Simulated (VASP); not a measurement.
# NaPbF3 (Pm-3m) in VASP: further runs

Runs on NaPbF3. Level: PBEsol. Tasks: single point, relaxation of cell and atoms.

Program: VASP 6.6.1. These are calculated values, not measurements. Logs are shortened: lines on timing, memory, paths and dates and some standing lists are left out, and cuts for length are marked.

**1. The cell of the first run**

Symmetry: Pm-3m, No. 221, cubic system. The conventional cell has a = 4.750 Å, b = 4.750 Å, c = 4.750 Å, α = 90.00°, β = 90.00°, γ = 90.00°. Within 4.4 Å of Na (site symmetry m-3m) lie 12 F at 3.36 Å and 8 Pb at 4.11 Å. Within 3.1 Å of Pb (site symmetry m-3m) lie 6 F at 2.38 Å. F (site symmetry 4/mmm) has 2 Pb at 2.38 Å within 3.1 Å.

**2. Single point, PBEsol**

The input, INCAR:

```
  PREC = Accurate
  ENCUT = 520
  EDIFF = 1E-6
  ISMEAR = -1
  SIGMA = 0.03
  LREAL = False
  LASPH = True
  NELM = 80
  ALGO = Normal
  ISIF = 2
  LWAVE = False
  LCHARG = False
  GGA = PS
  NBANDS = 29
```

The input, KPOINTS:

```
regular mesh
0
Gamma
  6 6 6
```

The input, POSCAR:

```
NaPbF3
1.0
    4.7501045451      0.0000000000      0.0000000000
    0.0000000000      4.7501045451      0.0000000000
    0.0000000000      0.0000000000      4.7501045451
Na Pb F
1 1 3
Direct
    0.0000000000      0.0000000000      0.0000000000
    0.5000000000      0.5000000000      0.5000000000
    0.5000000000      0.5000000000      0.0000000000
    0.5000000000      0.0000000000      0.5000000000
    0.0000000000      0.5000000000      0.5000000000
```

Potentials or basis: VASP PAW PBE potentials, release 64 (Na_pv, Pb_d, F).

Launch:

```
$ cat potpaw_PBE.64/Na_pv/POTCAR potpaw_PBE.64/Pb_d/POTCAR potpaw_PBE.64/F/POTCAR > POTCAR
$ mpirun -np 1 vasp_std > vasp.out
```

OUTCAR:

```text
PREC = Accurate
   ENCUT = 520
   EDIFF = 1E-6
   ISMEAR = -1
   LREAL = False
   LASPH = True
   NELM = 80
   ISIF = 2
   GGA = PS

 ion  position               nearest neighbor table
   1  0.000  0.000  0.000-
   2  0.500  0.500  0.500-   3 2.38   4 2.38   5 2.38   3 2.38   4 2.38   5 2.38
   3  0.500  0.500  0.000-   2 2.38   2 2.38
   4  0.500  0.000  0.500-   2 2.38   2 2.38
   5  0.000  0.500  0.500-   2 2.38   2 2.38

  LATTYP: Found a simple cubic cell.
 ALAT       =     4.7501045451

  Lattice vectors:

 A1 = (   4.7501045451,   0.0000000000,   0.0000000000)
 A2 = (   0.0000000000,   4.7501045451,   0.0000000000)
 A3 = (   0.0000000000,   0.0000000000,   4.7501045451)

Analysis of symmetry for initial positions (statically):
=====================================================================
 Subroutine PRICEL returns:
 Original cell was already a primitive cell.

 Routine SETGRP: Setting up the symmetry group for a
 simple cubic supercell.

 Subroutine GETGRP returns: Found 48 space group operations
 (whereof 48 operations were pure point group operations)
 out of a pool of 48 trial point group operations.

The static configuration has the point symmetry O_h .

Analysis of symmetry for dynamics (positions and initial velocities):
=====================================================================
 Subroutine PRICEL returns:
 Original cell was already a primitive cell.

 Routine SETGRP: Setting up the symmetry group for a
 simple cubic supercell.

 Subroutine GETGRP returns: Found 48 space group operations
 (whereof 48 operations were pure point group operations)
 out of a pool of 48 trial point group operations.

The dynamic configuration has the point symmetry O_h .

 Subroutine INISYM returns: Found 48 space group operations
 (whereof 48 operations are pure point group operations),
 and found     1 'primitive' translations

----------------------------------------------------------------------------------------

                                     Primitive cell

  volume of cell :     107.1790

  direct lattice vectors                    reciprocal lattice vectors
     4.750104545  0.000000000  0.000000000     0.210521682  0.000000000  0.000000000
     0.000000000  4.750104545  0.000000000     0.000000000  0.210521682  0.000000000
     0.000000000  0.000000000  4.750104545     0.000000000  0.000000000  0.210521682

  length of vectors
     4.750104545  4.750104545  4.750104545     0.210521682  0.210521682  0.210521682

  position of ions in fractional coordinates (direct lattice)
     0.000000000  0.000000000  0.000000000
     0.500000000  0.500000000  0.500000000
     0.500000000  0.500000000  0.000000000
     0.500000000  0.000000000  0.500000000
     0.000000000  0.500000000  0.500000000

  ion indices of the primitive-cell ions
   primitive index   ion index
                 1           1
                 2           2
                 3           3
                 4           4
                 5           5

----------------------------------------------------------------------------------------

 KPOINTS: regular mesh

Automatic generation of k-mesh.
 Grid dimensions read from file:
 generate k-points for:    6    6    6

 Generating k-lattice:

  Cartesian coordinates                     Fractional coordinates (reciprocal lattice)
     0.035086947  0.000000000  0.000000000     0.166666667  0.000000000  0.000000000
     0.000000000  0.035086947  0.000000000     0.000000000  0.166666667  0.000000000
     0.000000000  0.000000000  0.035086947     0.000000000  0.000000000  0.166666667

  Length of vectors
     0.035086947  0.035086947  0.035086947

  Shift w.r.t. Gamma in fractional coordinates (k-lattice)
     0.000000000  0.000000000  0.000000000

 Subroutine IBZKPT returns following result:
 ===========================================

 Found     20 irreducible k-points:

 Following reciprocal coordinates:
            Coordinates               Weight
  0.000000  0.000000  0.000000      1.000000
  0.166667  0.000000  0.000000      6.000000
  0.333333  0.000000  0.000000      6.000000
  0.500000  0.000000  0.000000      3.000000
  0.166667  0.166667  0.000000     12.000000
  0.333333  0.166667  0.000000     24.000000
[... 12 lines left out ...]
  0.500000  0.500000  0.333333      6.000000
  0.500000  0.500000  0.500000      1.000000
   k-points           NKPTS =     20   k-points in BZ     NKDIM =     20   number of bands    NBANDS=     29
   number of dos      NEDOS =    301   number of ions     NIONS =      5
   total plane-waves  NPLWV =  46656
   dimension x,y,z NGX =    36 NGY =   36 NGZ =   36
   dimension x,y,z NGXF=    72 NGYF=   72 NGZF=   72
   ions per type =               1   1   3
   NGX,Y,Z   is equivalent  to a cutoff of  12.60, 12.60, 12.60 a.u.
   NGXF,Y,Z  is equivalent  to a cutoff of  25.20, 25.20, 25.20 a.u.
 SYSTEM =  unknown system
   PREC   = accura    normal or accurate (medium, high low for compatibility)
   ISTART =      0    job   : 0-new  1-cont  2-samecut
   ICHARG =      2    charge: 1-file 2-atom 10-const
   ISPIN  =      1    spin polarized calculation?
   LNONCOLLINEAR =      F non collinear calculations
   LSORBIT =      F    spin-orbit coupling
   LASPH  =      T    aspherical Exc in radial PAW
   ENCUT  =  520.0 eV  38.22 Ry    6.18 a.u.   8.83  8.83  8.83*2*pi/ulx,y,z
   NELM   =     80;   NELMIN=  2; NELMDL= -5     # of ELM steps
   EDIFF  = 0.1E-05   stopping-criterion for ELM
   LREAL  =      F    real-space projection
   EDIFFG = 0.1E-04   stopping-criterion for IOM
   NSW    =      0    number of steps for IOM
   IBRION =     -1    ionic relax: 0-MD 1-quasi-New 2-CG
   NFREE  =      0    steps in history (QN), initial steepest desc. (CG)
   ISIF   =      2    stress and relaxation
   ISYM   =      2    0-nonsym 1-usesym 2-fastsym
   POTIM  = 0.5000    time-step for ionic-motion
   TEBEG  =    0.0;   TEEND  =   0.0 temperature during run
   PSTRESS=    0.0 pullay stress
   NELECT =      42.0000    total number of electrons
   NUPDOWN=      -1.0000    fix difference up-down
   EMIN   =  10.00;   EMAX   =-10.00  energy-range for DOS
   EFERMI =   0.00;   METHOD = LEGACY
   ISMEAR =    -1;   SIGMA  =   0.03  broadening in eV -4-tet -1-fermi 0-gaus
   EFERMI_NEDOS =   21; number of points for ismear=-14 and -15
   IALGO  =     38    algorithm
   IMIX   =      4    mixing-type and parameters
     AMIX     =   0.40;   BMIX     =  1.00
     AMIX_MAG =   1.60;   BMIX_MAG =  1.00
  volume/ion in A,a.u.               =      21.44       144.66
  Fermi-wavevector in a.u.,A,eV,Ry     =   1.197994  2.263881 19.526951  1.435190
  Thomas-Fermi vector in A             =   2.333895
   LORBIT       =      0    0 simple, 1 ext, 2 COOP (PROOUT), +10 PAW based schemes
   GGA     = PS    functional components
   LHFCALC =     F    Hartree Fock is set to
   AEXX    =    0.0000 exact exchange contribution
   IVDW    =     0    specifies the selected vdW correction
   LEPSILON=     F    determine dielectric tensor
   LRPA    =     F    only Hartree local field effects (RPA)
 non-spin polarized calculation
  energy-cutoff  :      520.00
  volume of cell :      107.18
 maximum number of plane-waves:      2945
 NGX is ok and might be reduce to    36
   NGX = 17   NGY = 17   NGZ = 17

 number of electron      41.9999965 magnetization

 Free energy of the ion-electron system (eV)
  ---------------------------------------------------
  ext. energy  EPLUGINS =         0.00000000
  ---------------------------------------------------
  free energy    TOTEN  =       -22.27420193 eV

  energy without entropy =      -22.27420193  energy(sigma->0) =      -22.27420193

 E-fermi :   2.1473     XC(G=0):  -7.7718

 val. band max:        1.5950750850   @ k =   0.5000   0.5000   0.5000
 cond. band min:       3.4859867723   @ k =   0.0000   0.0000   0.0000
 fundamental gap:      1.8909116873
 Fermi energy:         2.1473379538

 k-point     1 :       0.0000    0.0000    0.0000
  band No.  band energies     occupation
      1     -23.7257      2.00000
      2     -23.7257      2.00000
      3     -23.7257      2.00000
      4     -21.2739      2.00000
      5     -21.1115      2.00000
      6     -21.1115      2.00000
[... 21 lines left out ...]
     28      11.4760      0.00000
     29      11.4762      0.00000

 k-point     2 :       0.1667    0.0000    0.0000
  band No.  band energies     occupation
      1     -23.7260      2.00000
      2     -23.7257      2.00000
      3     -23.7257      2.00000
      4     -21.2568      2.00000
      5     -21.1107      2.00000
      6     -21.1014      2.00000
[... 21 lines left out ...]
     28      10.3876      0.00000
     29      10.3876      0.00000

 k-point     3 :       0.3333    0.0000    0.0000
  band No.  band energies     occupation
      1     -23.7268      2.00000
      2     -23.7256      2.00000
      3     -23.7256      2.00000
      4     -21.2281      2.00000
      5     -21.1101      2.00000
      6     -21.0758      2.00000
[... 21 lines left out ...]
     28       9.5348      0.00000
     29       9.6128      0.00000

 k-point     4 :       0.5000    0.0000    0.0000
  band No.  band energies     occupation
      1     -23.7271      2.00000
      2     -23.7256      2.00000
      3     -23.7256      2.00000
      4     -21.2169      2.00000
      5     -21.1100      2.00000
      6     -21.0594      2.00000
[... 469 lines left out ...]
     28       8.4110      0.00000
     29      11.9227      0.00000

 k-point    19 :       0.5000    0.5000    0.3333
  band No.  band energies     occupation
      1     -23.7265      2.00000
      2     -23.7265      2.00000
      3     -23.7262      2.00000
      4     -21.0840      2.00000
      5     -21.0569      2.00000
      6     -21.0569      2.00000
[... 21 lines left out ...]
     28       7.8918      0.00000
     29      12.6799      0.00000

 k-point    20 :       0.5000    0.5000    0.5000
  band No.  band energies     occupation
      1     -23.7264      2.00000
      2     -23.7264      2.00000
      3     -23.7264      2.00000
      4     -21.0564      2.00000
      5     -21.0564      2.00000
      6     -21.0564      2.00000
[... 21 lines left out ...]
     28       7.5438      0.00000
     29      13.3416      0.00000

------------------------ aborting loop because EDIFF is reached ----------------------------------------

  FORCE on cell =-STRESS in cart. coord.  units (eV):
  Direction    XX          YY          ZZ          XY          YZ          ZX
  --------------------------------------------------------------------------------------
  -------------------------------------------------------------------------------------
  Total       -0.0908095     -0.0908095     -0.0908095     -0.0000000     -0.0000000     -0.0000000
  in kB       -1.3574763     -1.3574763     -1.3574763     -0.0000000     -0.0000000     -0.0000000
  external PRESSURE =      -1.3574763 kB  Pullay stress =       0.0000000 kB

 VOLUME and BASIS-vectors are now :
 -----------------------------------------------------------------------------
  energy-cutoff  :      520.00
  volume of cell :      107.18
      direct lattice vectors                 reciprocal lattice vectors
     4.750104545  0.000000000  0.000000000     0.210521682  0.000000000  0.000000000
     0.000000000  4.750104545  0.000000000     0.000000000  0.210521682  0.000000000
     0.000000000  0.000000000  4.750104545     0.000000000  0.000000000  0.210521682

 POSITION                                       TOTAL-FORCE (eV/Angst)
 -----------------------------------------------------------------------------------
      0.00000      0.00000      0.00000         0.000000      0.000000      0.000000
      2.37505      2.37505      2.37505         0.000000      0.000000      0.000000
      2.37505      2.37505      0.00000         0.000000      0.000000      0.000000
      2.37505      0.00000      2.37505         0.000000      0.000000      0.000000
      0.00000      2.37505      2.37505         0.000000      0.000000      0.000000
 -----------------------------------------------------------------------------------
    total drift:                                0.000000      0.000000      0.000000

  FREE ENERGIE OF THE ION-ELECTRON SYSTEM (eV)
  ---------------------------------------------------
  free  energy   TOTEN  =       -22.2742019289 eV

  energy  without entropy=      -22.2742019288  energy(sigma->0) =      -22.27420193
```

Wall time 18 s (1 thread of Intel Xeon 6975P-C (Granite Rapids), shared host); peak memory 0.23 GiB.

Results:

```yaml
Free_energy: -22.2742 eV
Pressure: -0.1 GPa
Band_gap_on_the_k_mesh: 1.89 eV, indirect (least direct gap 3.10 eV)
```

Caveat: the PAW data sets were made with another functional, which shifts forces and pressure a little; spin-orbit coupling is left out, which moves the levels of the heavy elements. A k mesh can miss the band edges.

**3. Relaxation of cell and atoms, PBEsol**

This run uses another cell than the first one, of 11.92 Å³/atom, 0.556 times its volume.

The input, INCAR:

```
SYSTEM = NaPbF3
PREC     = Accurate       ! precision mode
ENCUT    = 600            ! plane-wave cutoff, eV
EDIFF    = 1E-6           ! SCF threshold, eV
ISMEAR   = -1             ! smearing method
SIGMA    = 0.03           ! smearing width, eV
LREAL    = .False.        ! projectors in reciprocal space
LASPH    = .True.         ! aspherical terms in the spheres
NELM     = 60             ! most SCF steps
ALGO     = Normal         ! electronic algorithm
ISIF     = 3              ! what is computed and relaxed
LWAVE    = .False.        ! write WAVECAR
LCHARG   = .False.        ! write CHGCAR
GGA      = PS             ! functional
IBRION   = 2              ! ionic algorithm
NSW      = 100            ! ionic steps
EDIFFG   = -0.01          ! ionic threshold
```

The input, KPOINTS:

```
regular mesh
0
Gamma
  6 6 6
  0 0 0
```

POSCAR, as its differences from that of step 2:

```diff
@@ -2,5 +2,5 @@
 1.0
-    4.7501045451      0.0000000000      0.0000000000
-    0.0000000000      4.7501045451      0.0000000000
-    0.0000000000      0.0000000000      4.7501045451
+    3.9056177000      0.0000000000      0.0000000000
+    0.0000000000      3.9056177000      0.0000000000
+    0.0000000000      0.0000000000      3.9056177000
 Na Pb F
```

Potentials or basis: VASP PAW PBE potentials, release 64 (Na_pv, Pb_d, F).

Launch:

```
$ cat potpaw_PBE.64/Na_pv/POTCAR potpaw_PBE.64/Pb_d/POTCAR potpaw_PBE.64/F/POTCAR > POTCAR
$ mpirun -np 1 vasp_std > vasp.out
```

It took 50 s on 1 thread of Intel Xeon 6975P-C (Granite Rapids), shared host; peak memory 0.2 GiB.

The run converged. Its results:

```yaml
Free_energy: -21.9503 eV
Relaxed_volume: 20.13 Å³/atom
Relaxed_cell: a = 4.652 Å, b = 4.652 Å, c = 4.652 Å, α = 90.00°, β = 90.00°, γ = 90.00°
Space_group_after_relaxing_to_0.05_Å: Pm-3m (No. 221)
Energy_gained_by_relaxing: 1597.1 meV/atom
Ionic_steps: 6
Pressure_after_relaxing: 0.0 GPa
Band_gap_on_the_k_mesh: 1.50 eV, indirect (least direct gap 2.88 eV)
```

The path:
| step | energy change (eV) | largest force (eV/Å) | pressure (GPa) | volume (Å³) |
| --- | --- | --- | --- | --- |
| 1 | 0.0000 | 0.0000 | 92.26 | 59.58 |
| 2 | -5.1258 | 0.0000 | -20.58 | 140.48 |
| 3 | -7.9850 | 0.0000 | 0.37 | 100.23 |
| 4 | -7.9848 | 0.0000 | -0.42 | 101.19 |
| 5 | -7.9854 | 0.0000 | 0.14 | 100.48 |
| 6 | -7.9855 | 0.0000 | 0.01 | 100.65 |

Final structure:
```
CELL_PARAMETERS angstrom
4.65163 0.00000 0.00000
0.00000 4.65163 0.00000
0.00000 0.00000 4.65163
ATOMIC_POSITIONS crystal
Na 0.00000 0.00000 0.00000
Pb 0.50000 0.50000 0.50000
F 0.50000 0.50000 0.00000
F 0.50000 0.00000 0.50000
F 0.00000 0.50000 0.50000
```

Levels at points of the mesh, in eV from the valence-band top:
| k point | band 17 | band 18 | band 19 | band 20 | band 21 | band 22 | band 23 | band 24 | band 25 |
| --- | --- | --- | --- | --- | --- | --- | --- | --- | --- |
| (0.00, 0.00, 0.00) | -4.71 | -4.71 | -4.66 | -4.66 | -4.66 | 1.50 | 5.76 | 5.76 | 5.76 |
| (0.50, 0.00, 0.00) | -4.73 | -4.73 | -4.68 | -4.68 | -2.39 | 1.75 | 4.42 | 5.88 | 6.08 |
| (0.50, 0.50, 0.00) | -4.72 | -4.72 | -4.53 | -4.33 | -1.09 | 2.71 | 2.71 | 3.36 | 5.71 |
| (0.50, 0.50, 0.50) | -4.53 | -4.33 | -4.33 | -4.33 | 0.00 | 2.88 | 2.88 | 2.88 | 3.55 |

Caveat: the volume moved by over 15 % at a fixed basis, so the end points are rough; the PAW data sets were made with another functional, which shifts forces and pressure a little; spin-orbit coupling is left out, which moves the levels of the heavy elements.

**4. Relaxation of cell and atoms, PBEsol**

This run uses another cell than the first one, of 11.92 Å³/atom, 0.556 times its volume.

INCAR, as its differences from that of step 3:

```diff
@@ -3,3 +3,3 @@
 ENCUT    = 600            ! plane-wave cutoff, eV
-EDIFF    = 1E-6           ! SCF threshold, eV
+EDIFF    = 1E-7           ! SCF threshold, eV
 ISMEAR   = -1             ! smearing method
@@ -8,3 +8,3 @@
 LASPH    = .True.         ! aspherical terms in the spheres
-NELM     = 60             ! most SCF steps
+NELM     = 120            ! most SCF steps
 ALGO     = Normal         ! electronic algorithm
@@ -17 +17,3 @@
 EDIFFG   = -0.01          ! ionic threshold
+GGA_COMPAT= .False.      
+NELMIN   = 4
```

KPOINTS is that of step 3.

POSCAR is that of step 3.

Potentials or basis: VASP PAW PBE potentials, release 64 (Na_sv, Pb_d, F).

Launch:

```
$ cat potpaw_PBE.64/Na_sv/POTCAR potpaw_PBE.64/Pb_d/POTCAR potpaw_PBE.64/F/POTCAR > POTCAR
$ mpirun -np 1 vasp_std > vasp.out
```

Run time: 96 s. Hardware: 1 thread of Intel Xeon 6975P-C (Granite Rapids), shared host; peak memory 0.2 GiB.

The run converged, but its numbers aren't listed here, since they failed a check.

Caveat: the cutoff lies under the usual one of these potentials, which adds a basis-set error; the volume moved by over 15 % at a fixed basis, so the end points are rough; the PAW data sets were made with another functional, which shifts forces and pressure a little; spin-orbit coupling is left out, which moves the levels of the heavy elements.

Follow-up:

There is a fault in the input of one of the VASP runs behind these results (NaPbF3, PBEsol, 6×6×6 mesh, Na_sv Pb_d). ENCUT = 600 eV lies below the default cutoff (ENMAX) of the Na_sv potential. An incomplete basis shows most in the stress, where it acts as a false pressure (Pulay stress), and so also in a relaxed cell. The usual choice for stresses is about 1.3 times the largest ENMAX.

The run was repeated with this line in the INCAR, all else as before:

```
ENCUT = 840
```

|  | first run | second run |
| --- | --- | --- |
| relaxed volume per atom (Å³) | 16.32 | 20.00 |
| relaxed length of the first cell vector (Å) | 4.337 | 4.642 |

With the change the relaxed volume per atom grows by 3.68 Å³ (23 %). As far as this setting goes, the second run's values are the better ones. But the second run ends far from its input cell, whose plane waves it kept, so it should be relaxed again from there. The other settings and the input cell are as before, and weren't tested. The table's cell vectors are those of the input file, which needn't be the axes named or drawn above.

Both runs used VASP 6.6.1, the later one in a build with local bug fixes that don't change this comparison. The second took 95 s on one core of an Intel Xeon 6975P-C, on a shared host.
